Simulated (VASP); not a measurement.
# YTiO3: structure and properties in VASP, part 4 of 7

Aim: relax YTiO3 with r2SCAN, compute its properties on that cell and hold them against experiment. The start is a cell from a database of measured crystal structures.

VASP 6.6.1, plane waves and PAW; the level of theory is named at each step.

So far. Step 4 (Band structure (r2SCAN)): Of the bands kept, 4 cross the Fermi level on this path. Step 5 (Density of states (r2SCAN)): The finer mesh and the other smearing move the Fermi level by -0.00 eV from the 5×4×5 run, a small shift, which tests the Fermi level alone. Of the states within 0.3 eV of the Fermi level, the largest shares in the PAW spheres are Ti d 70 %, Y d 7 % and O p 7 %. The rest lies in smaller channels or between the spheres.

### 6. Volume scan with r2SCAN

Level of this step: r2SCAN, no spin polarisation; plane waves and PAW (Y_sv, Ti_sv, O) (VASP).

An equation of state needs energies on both sides of the minimum, all on one mesh and cutoff.

Input file INCAR:

```
SYSTEM = YTiO3
PREC = Accurate
ENCUT = 520
EDIFF = 1E-06
NELM = 100
ISMEAR = 0
SIGMA = 0.05
LREAL = .FALSE.
ALGO = Normal
METAGGA = R2SCAN
LASPH = .TRUE.
NBANDS = 102
LORBIT = 11
LWAVE = .FALSE.
LCHARG = .FALSE.
KPAR = 8
ISIF = 2
```

Input file POSCAR:

```
YTiO3
1.0
    5.5406191818      0.0000000000      0.0000000000
    0.0000000000      7.4719594063      0.0000000000
    0.0000000000      0.0000000000      5.1960161987
Y Ti O
4 4 12
Direct
    0.0736439628      0.2500000000      0.9804170604
    0.4263560372      0.7500000000      0.4804170604
    0.5736439628      0.2500000000      0.5195829396
    0.9263560372      0.7500000000      0.0195829396
    0.5000000000      0.0000000000      0.0000000000
    0.0000000000      0.0000000000      0.5000000000
    0.0000000000      0.5000000000      0.5000000000
    0.5000000000      0.5000000000      0.0000000000
    0.4624228370      0.2500000000      0.1111605575
    0.0375771630      0.7500000000      0.6111605575
    0.9624228370      0.2500000000      0.3888394425
    0.5375771630      0.7500000000      0.8888394425
    0.3018399079      0.0570166508      0.6897444605
    0.1981600921      0.9429833492      0.1897444605
    0.8018399079      0.4429833492      0.8102555395
    0.6981600921      0.5570166508      0.3102555395
    0.6981600921      0.9429833492      0.3102555395
    0.8018399079      0.0570166508      0.8102555395
    0.1981600921      0.5570166508      0.1897444605
    0.3018399079      0.4429833492      0.6897444605
```

Input file KPOINTS:

```
Automatic mesh
0
Gamma
5 4 5
0 0 0
```

Potentials, in the order of the species: Y_sv, Ti_sv and O (PBE family, release 64).

Started as:

```console
$ mpirun -np 8 vasp_std
```

What it wrote:

```text
[... set-up lines as in an earlier step ...]
 entering main loop
       N       E                     dE             d eps       ncg     rms          rms(c)
DAV:   1     0.212332459879E+04    0.21233E+04   -0.82805E+04  5548   0.187E+03
DAV:   2     0.643040920294E+02   -0.20590E+04   -0.19453E+04  5596   0.569E+02
DAV:   3    -0.323722206852E+03   -0.38803E+03   -0.37847E+03  6602   0.224E+02
DAV:   4    -0.358016085859E+03   -0.34294E+02   -0.33926E+02  8672   0.651E+01
DAV:   5    -0.360234132769E+03   -0.22180E+01   -0.22045E+01  8912   0.134E+01    0.804E+01
DAV:   6    -0.271994413712E+03    0.88240E+02   -0.16005E+02  7768   0.718E+01    0.539E+01
DAV:   7    -0.273910060261E+03   -0.19156E+01   -0.33612E+01  7210   0.222E+01    0.397E+01
DAV:   8    -0.274254030209E+03   -0.34397E+00   -0.39608E+00  7608   0.783E+00    0.373E+00
DAV:   9    -0.274248817081E+03    0.52131E-02   -0.40875E-01  8056   0.216E+00    0.172E+00
DAV:  10    -0.274251288065E+03   -0.24710E-02   -0.73708E-02  7864   0.126E+00    0.762E-01
DAV:  11    -0.274251675018E+03   -0.38695E-03   -0.34181E-02  6960   0.643E-01    0.329E-01
DAV:  12    -0.274251137947E+03    0.53707E-03   -0.46397E-03  7032   0.317E-01    0.137E-01
DAV:  13    -0.274251221010E+03   -0.83063E-04   -0.97705E-04  8056   0.120E-01    0.538E-02
DAV:  14    -0.274251229702E+03   -0.86919E-05   -0.10776E-04  7864   0.359E-02    0.388E-02
DAV:  15    -0.274251240551E+03   -0.10849E-04   -0.27885E-05  7168   0.242E-02    0.140E-02
DAV:  16    -0.274251239481E+03    0.10702E-05   -0.62933E-06  6256   0.109E-02    0.447E-03
DAV:  17    -0.274251240148E+03   -0.66729E-06   -0.62443E-07  3816   0.368E-03
   1 F= -.27425124E+03 E0= -.27424321E+03  d E =-.160688E-01
```

Run time: 3.1 min. Hardware: 8 MPI ranks of Intel Xeon 6975P-C (Granite Rapids), shared host; peak memory 5.3 GiB.

From OUTCAR (step 6):

```text
   ENCUT  =  520.0 eV  38.22 Ry    6.18 a.u.  10.30 13.89  9.66*2*pi/ulx,y,z

   NELECT =     164.0000    total number of electrons

 E-fermi :   8.8883

 k-point     1 :       0.0000    0.0000    0.0000
  band No.  band energies     occupation
    ...
     80       4.1561      2.00000
     81       8.2071      2.00000
     82       8.3834      2.00000
     83       8.4070      2.00000
     84       8.8342      1.87404
     85       9.0725      0.00000
     86       9.5070      0.00000
     87       9.6785      0.00000
     88       9.8501      0.00000
     89       9.8820      0.00000
    ...

  Total       20.7620579     18.7451858     19.4424681      0.0000000      0.0000000      0.0000000
  in kB      154.6385179    139.6165914    144.8100412      0.0000000      0.0000000      0.0000000
  external PRESSURE =     146.3550502 kB  Pullay stress =       0.0000000 kB

 POSITION                                       TOTAL-FORCE (eV/Angst)
 -----------------------------------------------------------------------------------
      0.40803      1.86799      5.09426        -0.040610     -0.000000     -0.032600
      2.36228      5.60397      2.49625         0.040610     -0.000000     -0.032600
      3.17834      1.86799      2.69976        -0.040610     -0.000000      0.032600
      5.13259      5.60397      0.10175         0.040610     -0.000000      0.032600
      2.77031      0.00000      0.00000         0.000000     -0.000000      0.000000
      0.00000      0.00000      2.59801         0.000000     -0.000000      0.000000
      0.00000      3.73598      2.59801         0.000000     -0.000000      0.000000
      2.77031      3.73598      0.00000         0.000000     -0.000000      0.000000
      2.56211      1.86799      0.57759         0.135894     -0.000000      0.032761
      0.20820      5.60397      3.17560        -0.135894     -0.000000      0.032761
      5.33242      1.86799      2.02042         0.135894     -0.000000     -0.032761
      2.97851      5.60397      4.61842        -0.135894     -0.000000     -0.032761
      1.67238      0.42603      3.58392        -0.015771     -0.054009     -0.100507
      1.09793      7.04593      0.98592         0.015771      0.054009     -0.100507
      4.44269      3.30995      4.21010        -0.015771      0.054009      0.100507
      3.86824      4.16201      1.61209         0.015771     -0.054009      0.100507
      3.86824      7.04593      1.61209         0.015771      0.054009      0.100507
      4.44269      0.42603      4.21010        -0.015771     -0.054009      0.100507
      1.09793      4.16201      0.98592         0.015771     -0.054009     -0.100507
      1.67238      3.30995      3.58392        -0.015771      0.054009     -0.100507
 -----------------------------------------------------------------------------------
    total drift:                                0.000000      0.000000     -0.000000

  FREE ENERGIE OF THE ION-ELECTRON SYSTEM (eV)
  ---------------------------------------------------
  free  energy   TOTEN  =      -274.2512401484 eV

  energy  without entropy=     -274.2351713022  energy(sigma->0) =     -274.24320573

[... 4 parts as in an earlier step ...]

[... 12 further parts left out ...]
```

The scan keeps the cell's shape and the fractional positions fixed.

This step gave:

```yaml
scf_cycles: 17
bands: 102
irreducible_k_points: 27
free_energy_toten: -274.2512 eV
energy_at_zero_smearing: -274.2432 eV
fermi_energy: 8.888 eV
pressure: 14.64 GPa
```

Force by atom:

| atom | x (eV/Å) | y (eV/Å) | z (eV/Å) | size |
| --- | --- | --- | --- | --- |
| Y1 | -0.041 | 0.000 | -0.033 | 0.052 |
| Y2 | 0.041 | 0.000 | -0.033 | 0.052 |
| Y3 | -0.041 | 0.000 | 0.033 | 0.052 |
| Y4 | 0.041 | 0.000 | 0.033 | 0.052 |
| Ti5 | 0.000 | 0.000 | 0.000 | 0.000 |
| Ti6 | 0.000 | 0.000 | 0.000 | 0.000 |
| Ti7 | 0.000 | 0.000 | 0.000 | 0.000 |
| Ti8 | 0.000 | 0.000 | 0.000 | 0.000 |
| O9 | 0.136 | 0.000 | 0.033 | 0.140 |
| O10 | -0.136 | 0.000 | 0.033 | 0.140 |
| O11 | 0.136 | 0.000 | -0.033 | 0.140 |
| O12 | -0.136 | 0.000 | -0.033 | 0.140 |
| O13 | -0.016 | -0.054 | -0.101 | 0.115 |
| O14 | 0.016 | 0.054 | -0.101 | 0.115 |
| O15 | -0.016 | 0.054 | 0.101 | 0.115 |
| O16 | 0.016 | -0.054 | 0.101 | 0.115 |
| O17 | 0.016 | 0.054 | 0.101 | 0.115 |
| O18 | -0.016 | -0.054 | 0.101 | 0.115 |
| O19 | 0.016 | -0.054 | -0.101 | 0.115 |
| O20 | -0.016 | 0.054 | -0.101 | 0.115 |

The pressure here is 14.64 GPa.

### 7. Volume scan with r2SCAN (run 2)

INCAR is that of step 6.

Changes to POSCAR since step 6:

```diff
@@ -2,5 +2,5 @@
 1.0
-    5.5406191818      0.0000000000      0.0000000000
-    0.0000000000      7.4719594063      0.0000000000
-    0.0000000000      0.0000000000      5.1960161987
+    5.5796389123      0.0000000000      0.0000000000
+    0.0000000000      7.5245805724      0.0000000000
+    0.0000000000      0.0000000000      5.2326090677
 Y Ti O
```

KPOINTS is that of step 6.

Started as:

```console
$ mpirun -np 8 vasp_std
```

What it wrote:

```text
[... set-up lines as in an earlier step ...]
 entering main loop
       N       E                     dE             d eps       ncg     rms          rms(c)
DAV:   1     0.211440803462E+04    0.21144E+04   -0.82724E+04  5572   0.186E+03
DAV:   2     0.600405466878E+02   -0.20544E+04   -0.19374E+04  5620   0.566E+02
DAV:   3    -0.324735626673E+03   -0.38478E+03   -0.37540E+03  6550   0.223E+02
DAV:   4    -0.358644041471E+03   -0.33908E+02   -0.33560E+02  8704   0.648E+01
DAV:   5    -0.360789233815E+03   -0.21452E+01   -0.21301E+01  8912   0.132E+01    0.770E+01
DAV:   6    -0.272344549560E+03    0.88445E+02   -0.16413E+02  7808   0.712E+01    0.517E+01
DAV:   7    -0.274258345480E+03   -0.19138E+01   -0.33835E+01  7264   0.220E+01    0.390E+01
DAV:   8    -0.274594749210E+03   -0.33640E+00   -0.38689E+00  7592   0.782E+00    0.304E+00
DAV:   9    -0.274596299946E+03   -0.15507E-02   -0.41818E-01  8036   0.211E+00    0.172E+00
DAV:  10    -0.274598246631E+03   -0.19467E-02   -0.70106E-02  7880   0.121E+00    0.710E-01
DAV:  11    -0.274598616301E+03   -0.36967E-03   -0.31135E-02  6906   0.608E-01    0.300E-01
DAV:  12    -0.274598165361E+03    0.45094E-03   -0.42829E-03  7312   0.300E-01    0.128E-01
DAV:  13    -0.274598248754E+03   -0.83393E-04   -0.76336E-04  7906   0.106E-01    0.476E-02
DAV:  14    -0.274598260416E+03   -0.11662E-04   -0.10775E-04  7720   0.353E-02    0.431E-02
DAV:  15    -0.274598266883E+03   -0.64673E-05   -0.29502E-05  6880   0.225E-02    0.629E-03
DAV:  16    -0.274598267387E+03   -0.50423E-06   -0.39627E-06  5360   0.812E-03
   1 F= -.27459827E+03 E0= -.27458987E+03  d E =-.168046E-01
```

Wall time 2.9 min (8 MPI ranks); peak memory 5.4 GiB; 23 min of CPU time.

OUTCAR, selected parts (step 7):

```text
   ENCUT  =  520.0 eV  38.22 Ry    6.18 a.u.  10.37 13.99  9.73*2*pi/ulx,y,z

   NELECT =     164.0000    total number of electrons

 E-fermi :   8.6426

 k-point     1 :       0.0000    0.0000    0.0000
  band No.  band energies     occupation
    ...
     80       3.9787      2.00000
     81       7.9839      2.00000
     82       8.1577      2.00000
     83       8.1790      2.00000
     84       8.5897      1.86547
     85       8.8216      0.00000
     86       9.2368      0.00000
     87       9.4095      0.00000
     88       9.5668      0.00000
     89       9.5977      0.00000
    ...

  Total       13.3944579     12.0252412     12.5414864      0.0000000      0.0000000      0.0000000
  in kB       97.6852611     87.6996169     91.4645734      0.0000000      0.0000000      0.0000000
  external PRESSURE =      92.2831504 kB  Pullay stress =       0.0000000 kB

 POSITION                                       TOTAL-FORCE (eV/Angst)
 -----------------------------------------------------------------------------------
      0.41091      1.88115      5.13014        -0.026460     -0.000000     -0.018898
      2.37891      5.64344      2.51383         0.026460     -0.000000     -0.018898
      3.20073      1.88115      2.71877        -0.026460     -0.000000      0.018898
      5.16873      5.64344      0.10247         0.026460     -0.000000      0.018898
      2.78982      0.00000      0.00000         0.000000     -0.000000      0.000000
      0.00000      0.00000      2.61630         0.000000     -0.000000      0.000000
      0.00000      3.76229      2.61630         0.000000     -0.000000      0.000000
      2.78982      3.76229      0.00000         0.000000     -0.000000      0.000000
      2.58015      1.88115      0.58166         0.086823     -0.000000      0.019851
      0.20967      5.64344      3.19796        -0.086823     -0.000000      0.019851
      5.36997      1.88115      2.03464         0.086823     -0.000000     -0.019851
      2.99949      5.64344      4.65095        -0.086823     -0.000000     -0.019851
      1.68416      0.42903      3.60916        -0.009871     -0.034665     -0.064439
      1.10566      7.09555      0.99286         0.009871      0.034665     -0.064439
      4.47398      3.33326      4.23975        -0.009871      0.034665      0.064439
      3.89548      4.19132      1.62345         0.009871     -0.034665      0.064439
      3.89548      7.09555      1.62345         0.009871      0.034665      0.064439
      4.47398      0.42903      4.23975        -0.009871     -0.034665      0.064439
      1.10566      4.19132      0.99286         0.009871     -0.034665     -0.064439
      1.68416      3.33326      3.60916        -0.009871      0.034665     -0.064439
 -----------------------------------------------------------------------------------
    total drift:                               -0.000000      0.000000      0.000000

  FREE ENERGIE OF THE ION-ELECTRON SYSTEM (eV)
  ---------------------------------------------------
  free  energy   TOTEN  =      -274.5982673875 eV

  energy  without entropy=     -274.5814627595  energy(sigma->0) =     -274.58986507

[... 5 parts as in an earlier step ...]

[... 11 further parts left out ...]
```

Numbers from this step:

```
SCF cycles              : 16
free energy (TOTEN)     : -274.5983 eV
energy at zero smearing : -274.5899 eV
Fermi energy            : 8.643 eV
pressure                : 9.228 GPa
```

Force by atom:

```csv
atom,x (eV/Å),y (eV/Å),z (eV/Å),size
Y1,-0.0265,0.0000,-0.0189,0.0325
Y2,0.0265,0.0000,-0.0189,0.0325
Y3,-0.0265,0.0000,0.0189,0.0325
Y4,0.0265,0.0000,0.0189,0.0325
Ti5,0.0000,0.0000,0.0000,0.0000
Ti6,0.0000,0.0000,0.0000,0.0000
Ti7,0.0000,0.0000,0.0000,0.0000
Ti8,0.0000,0.0000,0.0000,0.0000
O9,0.0868,0.0000,0.0199,0.0891
O10,-0.0868,0.0000,0.0199,0.0891
O11,0.0868,0.0000,-0.0199,0.0891
O12,-0.0868,0.0000,-0.0199,0.0891
O13,-0.0099,-0.0347,-0.0644,0.0738
O14,0.0099,0.0347,-0.0644,0.0738
O15,-0.0099,0.0347,0.0644,0.0738
O16,0.0099,-0.0347,0.0644,0.0738
O17,0.0099,0.0347,0.0644,0.0738
O18,-0.0099,-0.0347,0.0644,0.0738
O19,0.0099,-0.0347,-0.0644,0.0738
O20,-0.0099,0.0347,-0.0644,0.0738
```

The pressure falls from 14.64 to 9.23 GPa.

The run ends at a pressure of 9.23 GPa, with forces up to 0.089 eV/Å.

### 8. Volume scan with r2SCAN (run 3)

INCAR is that of step 7.

Changes to POSCAR since step 7:

```diff
@@ -2,5 +2,5 @@
 1.0
-    5.5796389123      0.0000000000      0.0000000000
-    0.0000000000      7.5245805724      0.0000000000
-    0.0000000000      0.0000000000      5.2326090677
+    5.6181203967      0.0000000000      0.0000000000
+    0.0000000000      7.5764758714      0.0000000000
+    0.0000000000      0.0000000000      5.2686971672
 Y Ti O
```

KPOINTS is that of step 7.

Started as:

```console
$ mpirun -np 8 vasp_std
```

What it wrote:

```text
[... set-up lines as in an earlier step ...]
 entering main loop
       N       E                     dE             d eps       ncg     rms          rms(c)
DAV:   1     0.210819161492E+04    0.21082E+04   -0.82848E+04  5548   0.186E+03
DAV:   2     0.574822321294E+02   -0.20507E+04   -0.19380E+04  5642   0.565E+02
DAV:   3    -0.324981613579E+03   -0.38246E+03   -0.37345E+03  6542   0.222E+02
DAV:   4    -0.358984253333E+03   -0.34003E+02   -0.33617E+02  8632   0.648E+01
[...]
DAV:  14    -0.274798669353E+03   -0.11802E-04   -0.60045E-05  7592   0.249E-02    0.341E-02
DAV:  15    -0.274798674528E+03   -0.51756E-05   -0.17170E-05  6368   0.163E-02    0.750E-03
DAV:  16    -0.274798674462E+03    0.66693E-07   -0.37809E-06  5000   0.760E-03
   1 F= -.27479867E+03 E0= -.27478990E+03  d E =-.175443E-01
```

Wall time 2.9 min (8 MPI ranks); peak memory 5.4 GiB; 23 min of CPU time.

From OUTCAR (step 8):

```text
  Total        6.4953054      5.7449409      6.0853747      0.0000000      0.0000000      0.0000000
  in kB       46.4032751     41.0425770     43.4746791      0.0000000      0.0000000      0.0000000
  external PRESSURE =      43.6401770 kB  Pullay stress =       0.0000000 kB

 POSITION                                       TOTAL-FORCE (eV/Angst)
 -----------------------------------------------------------------------------------
      0.41374      1.89412      5.16552        -0.014221      0.000000     -0.005877
      2.39532      5.68236      2.53117         0.014221      0.000000     -0.005877
      3.22280      1.89412      2.73753        -0.014221      0.000000      0.005877
      5.20438      5.68236      0.10318         0.014221      0.000000      0.005877
      2.80906      0.00000      0.00000         0.000000      0.000000     -0.000000
      0.00000      0.00000      2.63435         0.000000      0.000000     -0.000000
      0.00000      3.78824      2.63435         0.000000      0.000000     -0.000000
      2.80906      3.78824      0.00000         0.000000      0.000000     -0.000000
      2.59795      1.89412      0.58567         0.041444      0.000000      0.008171
      0.21111      5.68236      3.22002        -0.041444      0.000000      0.008171
      5.40701      1.89412      2.04868         0.041444      0.000000     -0.008171
      3.02017      5.68236      4.68303        -0.041444      0.000000     -0.008171
      1.69577      0.43199      3.63405        -0.004116     -0.016325     -0.030916
      1.11329      7.14449      0.99971         0.004116      0.016325     -0.030916
[...]
-----------------------------------------------------------------------------------
    total drift:                               -0.000000      0.000000      0.000000

  FREE ENERGIE OF THE ION-ELECTRON SYSTEM (eV)
  ---------------------------------------------------
  free  energy   TOTEN  =      -274.7986744616 eV

  energy  without entropy=     -274.7811301436  energy(sigma->0) =     -274.78990230

[... 1 part as in an earlier step ...]

[... 2 further parts left out ...]
[key lines of the parts left out:]
E-fermi :   8.4047
```

The pressure falls from 9.23 to 4.36 GPa.

The run ends at a pressure of 4.36 GPa, with forces up to 0.042 eV/Å.

### 9. Volume scan with r2SCAN (run 4)

INCAR is that of step 8.

Changes to POSCAR since step 8:

```diff
@@ -2,5 +2,5 @@
 1.0
-    5.6181203967      0.0000000000      0.0000000000
-    0.0000000000      7.5764758714      0.0000000000
-    0.0000000000      0.0000000000      5.2686971672
+    5.6560818212      0.0000000000      0.0000000000
+    0.0000000000      7.6276698289      0.0000000000
+    0.0000000000      0.0000000000      5.3042975523
 Y Ti O
```

KPOINTS is that of step 8.

Started as:

```console
$ mpirun -np 8 vasp_std
```

What it wrote:

```text
[... set-up lines as in an earlier step ...]
 entering main loop
       N       E                     dE             d eps       ncg     rms          rms(c)
DAV:   1     0.208873590570E+04    0.20887E+04   -0.82925E+04  5540   0.185E+03
DAV:   2     0.581003491028E+02   -0.20306E+04   -0.19161E+04  5596   0.561E+02
DAV:   3    -0.325930085186E+03   -0.38403E+03   -0.37500E+03  6630   0.220E+02
DAV:   4    -0.359261133754E+03   -0.33331E+02   -0.32962E+02  8616   0.643E+01
[...]
DAV:  14    -0.274867042574E+03   -0.16858E-04   -0.47615E-05  7616   0.253E-02    0.185E-02
DAV:  15    -0.274867047497E+03   -0.49228E-05   -0.11082E-05  6584   0.141E-02    0.124E-02
DAV:  16    -0.274867046535E+03    0.96245E-06   -0.44467E-06  5088   0.819E-03
   1 F= -.27486705E+03 E0= -.27485790E+03  d E =-.182896E-01
```

Elapsed: 3.1 min, on 8 MPI ranks; peak memory 5.3 GiB.

From OUTCAR (step 9):

```text
  Total        0.0303679     -0.1299045      0.0397371      0.0000000      0.0000000     -0.0000000
  in kB        0.2126128     -0.9094930      0.2782089      0.0000000      0.0000000     -0.0000000
  external PRESSURE =      -0.1395571 kB  Pullay stress =       0.0000000 kB

 POSITION                                       TOTAL-FORCE (eV/Angst)
 -----------------------------------------------------------------------------------
      0.41654      1.90692      5.20042        -0.003750      0.000000      0.006647
      2.41150      5.72075      2.54828         0.003750      0.000000      0.006647
      3.24458      1.90692      2.75602        -0.003750     -0.000000     -0.006647
      5.23955      5.72075      0.10387         0.003750      0.000000     -0.006647
      2.82804      0.00000      0.00000        -0.000000      0.000000      0.000000
      0.00000      0.00000      2.65215        -0.000000      0.000000      0.000000
      0.00000      3.81383      2.65215        -0.000000      0.000000      0.000000
      2.82804      3.81383      0.00000        -0.000000      0.000000      0.000000
      2.61550      1.90692      0.58963        -0.000705      0.000000     -0.002360
      0.21254      5.72075      3.24178         0.000705      0.000000     -0.002360
      5.44354      1.90692      2.06252        -0.000705      0.000000      0.002360
      3.04058      5.72075      4.71467         0.000705     -0.000000      0.002360
      1.70723      0.43490      3.65861         0.001491      0.001165      0.000055
      1.12081      7.19277      1.00646        -0.001491     -0.001165      0.000055
[...]
-----------------------------------------------------------------------------------
    total drift:                               -0.000000      0.000000      0.000000

  FREE ENERGIE OF THE ION-ELECTRON SYSTEM (eV)
  ---------------------------------------------------
  free  energy   TOTEN  =      -274.8670465347 eV

  energy  without entropy=     -274.8487569413  energy(sigma->0) =     -274.85790174

[... 2 parts as in an earlier step ...]

[... 1 further part left out ...]
[key lines of the parts left out:]
E-fermi :   8.1742
```

The pressure falls from 4.36 to -0.01 GPa.

The run ends at a pressure of -0.01 GPa, with forces up to 0.0076 eV/Å.

(Continued in part 5 of 7.)

[Lines on the potential files, build, host, timing and source positions are cut from VASP's logs without a mark.]

[Logs are printed without paths, hosts, clocks, repeated set-up lines and the standing remarks that a program may print on its own settings, such as how far it seeks lower states.]

[Hosts, paths, dates, database ids (printed as entryN), source tags and the programs' standing remarks are cut or masked in the printed files.]

[In band tables of VASP the shares of atoms and orbitals are scaled to a sum of 1 inside the atoms' spheres.]
